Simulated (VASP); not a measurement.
# SiGe2 (P6/mmm) in VASP: further runs, part 2 of 2

VASP 6.6.1.

**4. Relaxation of cell and atoms, PBE**

Input file INCAR:

```
PREC = Accurate
ENCUT = 600
EDIFF = 1E-7
ISMEAR = 0
SIGMA = 0.1
LREAL = F
LASPH = T
NELM = 100
ALGO = Normal
ISIF = 3
LWAVE = F
LCHARG = F
GGA = PE
IBRION = 2
NSW = 90
EDIFFG = -0.04
```

Input file KPOINTS:

```
regular mesh
0
Gamma
  6 6 2
```

Input file POSCAR:

```
SiGe2
1.0
    2.8036114800      0.0000000000      0.0000000000
   -1.4018057400      2.4279987700      0.0000000000
    0.0000000000      0.0000000000      7.8982624800
Si Ge
1 2
Direct
    0.0000000000      0.0000000000      0.5000000000
    0.0000000000      0.0000000000      0.8333333300
    0.0000000000      0.0000000000      0.1666666700
```

Potentials or basis: VASP PAW PBE potentials, release 64 (Si, Ge_d).

The run is started by

```
$ cat potpaw_PBE.64/Si/POTCAR potpaw_PBE.64/Ge_d/POTCAR > POTCAR
$ mpirun -np 1 vasp_std > vasp.out
```

OUTCAR:

```text
PREC = Accurate
   ENCUT = 600
   EDIFF = 1E-7
   ISMEAR = 0
   LREAL = F
   LASPH = T
   NELM = 100
   ISIF = 3
   GGA = PE
   IBRION = 2
   NSW = 90
   EDIFFG = -0.04

 ion  position               nearest neighbor table
   1  0.000  0.000  0.500-   2 2.63   3 2.63
   2  0.000  0.000  0.833-   1 2.63   3 2.63
   3  0.000  0.000  0.167-   1 2.63   2 2.63

  LATTYP: Found a hexagonal cell.
 ALAT       =     2.8036114800
 C/A-ratio  =     2.8171743968

  Lattice vectors:

 A1 = (   2.8036114800,   0.0000000000,   0.0000000000)
 A2 = (  -1.4018057400,   2.4279987700,   0.0000000000)
 A3 = (   0.0000000000,   0.0000000000,   7.8982624800)

[... 170 lines left out ...]

  FORCE on cell =-STRESS in cart. coord.  units (eV):
  Direction    XX          YY          ZZ          XY          YZ          ZX
  --------------------------------------------------------------------------------------
  -------------------------------------------------------------------------------------
  Total       -0.7765110     -0.7765110      1.4565580      0.0000000      0.0000000      0.0000000
  in kB      -23.1398392    -23.1398393     43.4050736      0.0000000      0.0000000      0.0000000
  external PRESSURE =      -0.9582017 kB  Pullay stress =       0.0000000 kB
[... 209 lines left out ...]
--------------------------------------- Ionic step        7  -------------------------------------------

 number of electron      31.9999984 magnetization

 Free energy of the ion-electron system (eV)
  ---------------------------------------------------
  ext. energy  EPLUGINS =         0.00000000
  ---------------------------------------------------
  free energy    TOTEN  =       -13.59700713 eV

  energy without entropy =      -13.58316093  energy(sigma->0) =      -13.59008403

 E-fermi :   7.6363     XC(G=0): -11.0371

 val. band max:        7.6329478195   @ k =   0.3333   0.1667   0.0000
 cond. band min:       7.9399500665   @ k =   0.3333   0.1667   0.0000
 fundamental gap:      0.3070022470
 Fermi energy:         7.6362586127

 k-point     1 :       0.0000    0.0000    0.0000
  band No.  band energies     occupation
      1     -17.5608      2.00000
      2     -17.5182      2.00000
      3     -17.5182      2.00000
      4     -17.5147      2.00000
      5     -17.5147      2.00000
      6     -17.4881      2.00000
[... 341 lines left out ...]
  FREE ENERGIE OF THE ION-ELECTRON SYSTEM (eV)
  ---------------------------------------------------
  free  energy   TOTEN  =       -13.5970071308 eV

  energy  without entropy=      -13.5831609346  energy(sigma->0) =      -13.59008403

 reached required accuracy - stopping structural energy minimisation
```

OSZICAR:

```text
N       E                     dE             d eps       ncg     rms          rms(c)
DAV:   1     0.213724182225E+03    0.21372E+03   -0.17706E+04   564   0.433E+03
DAV:   2     0.155430189490E+02   -0.19818E+03   -0.19195E+03   564   0.652E+02
DAV:   3    -0.126499236856E+02   -0.28193E+02   -0.27591E+02   640   0.161E+02
[... 65 lines left out ...]
DAV:   3    -0.135970619305E+02    0.13603E-02   -0.28571E-03   748   0.883E-01    0.421E-02
DAV:   4    -0.135970270692E+02    0.34861E-04   -0.24131E-04   620   0.201E-01    0.281E-02
DAV:   5    -0.135970063084E+02    0.20761E-04   -0.60315E-05   720   0.149E-01    0.106E-02
DAV:   6    -0.135970071936E+02   -0.88514E-06   -0.39774E-06   608   0.192E-02    0.334E-03
DAV:   7    -0.135970071308E+02    0.62762E-07   -0.29413E-07   528   0.784E-03
   7 F= -.13597007E+02 E0= -.13590084E+02  d E =-.584589E-03
```

CONTCAR:

```text
SiGe2
   1.00000000000000
     2.7837812287485209   -0.0000000000000000    0.0000000000000000
    -1.3918906143742604    2.4108252685231748   -0.0000000000000000
     0.0000000000000000   -0.0000000000000000    8.0846830028864876
  Si              Ge
     1     2
Direct
     0.0000000000000000    0.0000000000000000    0.5000000000000000
     1.0000000000000000    1.0000000000000000    0.8274760697282536
     0.0000000000000000    0.0000000000000000    0.1725239302717464

  0.00000000E+00  0.00000000E+00  0.00000000E+00
  0.00000000E+00  0.00000000E+00  0.00000000E+00
  0.00000000E+00  0.00000000E+00  0.00000000E+00
```

Run time: 70 s. Hardware: 1 thread of Intel Xeon 6975P-C, shared host; peak memory 0.2 GiB.

What came out:

| Property | Result |
| --- | --- |
| Free energy | -13.5970 eV |
| Relaxed volume | 18.09 Å³/atom |
| Relaxed cell | a = 2.784 Å, b = 2.784 Å, c = 8.085 Å, α = 90.00°, β = 90.00°, γ = 120.00° |
| Space group after relaxing (to 0.05 Å) | P6/mmm (No. 191) |
| Energy gained by relaxing | 13.5 meV/atom |
| Ionic steps | 7 |
| Pressure after relaxing | 0.0 GPa |

Stress tensor (GPa, compression positive):
```
 0.02  0.00  0.00
 0.00  0.02  0.00
 0.00  0.00 -0.13
```

Step by step:
```
step  energy change (eV)  largest force (eV/Å)  pressure (GPa)  volume (Å³)
   1              0.0000                0.4711           -0.10        53.76
   2             -0.0315                0.2424            0.81        53.66
   3             -0.0320                0.2646            0.67        53.67
   4             -0.0392                0.1083           -0.05        54.23
   5             -0.0398                0.0417           -0.38        54.49
   6             -0.0398                0.0465           -0.31        54.47
   7             -0.0404                0.0013           -0.03        54.26
```

Final structure:
```xyz
3
Lattice="2.7838 0.0000 0.0000 -1.3919 2.4108 0.0000 0.0000 0.0000 8.0847" Properties=species:S:1:pos:R:3 pbc="T T T"
Si    0.0000    0.0000    4.0423
Ge    1.3919    2.4108    6.6899
Ge    0.0000    0.0000    1.3948
```

Caveat: the k points lie up to 0.43 Å⁻¹ apart in the final cell; the bands computed are all filled at some k points, so no gap is given.

**5. The runs side by side**

| task | cell | cutoff (eV) | gap on the mesh (eV) | pressure (GPa) |
| --- | --- | --- | --- | --- |
| single point | a = 2.804, b = 2.804, c = 7.898 Å, angles 90.0, 90.0, 120.0°, 3 atoms | 520 | none | -0.2 |
| single point | a = 2.783, b = 2.783, c = 8.081 Å, angles 90.0, 90.0, 120.0°, 3 atoms | 520 | none | -0.1 |
| relaxation of cell and atoms | relaxed from a = 2.804, b = 2.804, c = 7.898 Å, angles 90.0, 90.0, 120.0°, 3 atoms | 600 | - | 0.0 |

Alike in all rows: level PBE; potentials or basis VASP PAW PBE potentials, release 64 (Si, Ge_d); no spin polarisation; k mesh 6 × 6 × 2; smearing gaussian 0.1 eV.

Caveats: all runs use coarse meshes; the bands computed are all filled at some k points, so no gap is given (some runs).

Total energies depend on the potentials used, so only differences within one code and one set of settings carry meaning.

A closer look at the VASP input:

There is a warning in the output of one of the VASP runs behind these results (SiGe2, PBE, 6×6×2 mesh):

```
Your highest band is occupied at some k-points! Unless you are
performing a calculation for an insulator or semiconductor, without
unoccupied bands, you have included TOO FEW BANDS!! Please increase
the parameter NBANDS in file INCAR to ensure that the highest band
is unoccupied at all k-points. It is always recommended to include
a few unoccupied bands to accelerate the convergence of
molecular-dynamics runs (even for insulators or semiconductors),
since the presence of unoccupied bands improves wavefunction
prediction and helps to suppress 'band-crossings'.
```

With 20 bands the highest one wasn't always empty. A run without an empty band can't tell whether further states should be occupied, and if they should, its results are off.

The run was repeated with this line in the INCAR, all else as before:

```
NBANDS = 28
```

The warning no longer appears.

|  | first run | second run |
| --- | --- | --- |
| energy per atom, σ → 0 (eV) | -4.5300 | -4.5300 |
| relaxed volume per atom (Å³) | 18.09 | 18.08 |
| relaxed length of the first cell vector (Å) | 2.784 | 2.784 |
| relaxed length of the third cell vector (Å) | 8.085 | 8.084 |

Here the values hardly move, which could only be known by checking.

Both runs used VASP 6.6.1, the later one in a build with local bug fixes. The second took 52 s on one core of an Intel Xeon 6975P-C, on a shared host.
